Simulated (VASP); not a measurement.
Here is a VASP 6.6.1 calculation.

INCAR

```
PREC = Accurate
ENCUT = 600
EDIFF = 1E-6
ISMEAR = -1
SIGMA = 0.1
LREAL = False
LASPH = True
NELM = 80
ALGO = Normal
ISIF = 3
LWAVE = False
LCHARG = False
IBRION = 2
NSW = 80
EDIFFG = -0.01
```

File KPOINTS:

```
Automatic mesh
0
Gamma
  4 4 4
```

File POSCAR:

```
Te
1.0
    6.1330711348      0.0000000000      0.0000000000
    0.0000000000      6.1330711348      0.0000000000
    0.0000000000      0.0000000000      6.1330711348
Te
8
Direct
    0.0000000000      0.0000000000      0.0000000000
    0.5000000000      0.5000000000      0.5000000000
    0.2500000000      0.0000000000      0.5000000000
    0.7500000000      0.0000000000      0.5000000000
    0.5000000000      0.2500000000      0.0000000000
    0.5000000000      0.7500000000      0.0000000000
    0.0000000000      0.5000000000      0.2500000000
    0.0000000000      0.5000000000      0.7500000000
```

Potentials or basis: VASP PAW LDA potentials, release 64 (Te).

Launch:

```bash
$ cat potpaw_LDA.64/Te/POTCAR > POTCAR
$ mpirun -np 1 vasp_std > vasp.out
```

Estimate the space group after relaxing (to 0.1 Å).

Pm-3n (No. 223).

Predict the relaxed cell.

a = 6.016 Å, b = 6.016 Å, c = 6.016 Å, α = 90.00°, β = 90.00°, γ = 90.00°.

Estimate the relaxed volume.

27.22 Å³/atom.

The path:
| step | energy change (eV) | largest force (eV/Å) | pressure (GPa) | volume (Å³) |
| --- | --- | --- | --- | --- |
| 1 | 0.0000 | 0.0000 | -3.20 | 230.69 |
| 2 | -0.1047 | 0.0000 | 1.82 | 212.00 |
| 3 | -0.1365 | 0.0000 | -0.01 | 217.76 |

Caveat: the highest band isn't always empty, so the run may have too few bands.

The LDA cell relaxation behind this (8 atoms in its input) needed 3.1 min (wall time) on one MPI rank of Intel Xeon Platinum 8488C (Sapphire Rapids). The host was shared with other jobs.

Refining the calculation:

The output of the VASP run above holds a warning:

```
Your highest band is occupied at some k-points! Unless you are
performing a calculation for an insulator or semiconductor, without
unoccupied bands, you have included TOO FEW BANDS!! Please increase
the parameter NBANDS in file INCAR to ensure that the highest band
is unoccupied at all k-points. It is always recommended to include
a few unoccupied bands to accelerate the convergence of
molecular-dynamics runs (even for insulators or semiconductors),
since the presence of unoccupied bands improves wavefunction
prediction and helps to suppress 'band-crossings'.
```

With 29 bands the highest one wasn't always empty. A run without an empty band can't tell whether further states should be occupied, and if they should, its results are off.

So the calculation was run again with this line in the INCAR, and nothing else changed:

```
NBANDS = 41
```

The warning no longer appears.

|  | first run | second run |
| --- | --- | --- |
| energy per atom, σ → 0 (eV) | -3.4021 | -3.4068 |
| relaxed volume per atom (Å³) | 27.22 | 27.19 |
| relaxed length of the first cell vector (Å) | 6.016 | 6.014 |

With the change the energy per atom falls by 0.0047 eV. As far as this setting goes, the second run's values are the better ones. The other settings and the input cell are as before, and weren't tested.

Both runs used VASP 6.6.1, the later one in a build with local bug fixes that don't change this comparison. The second took 118 s on one core of an Intel Xeon 6975P-C, on a shared host.
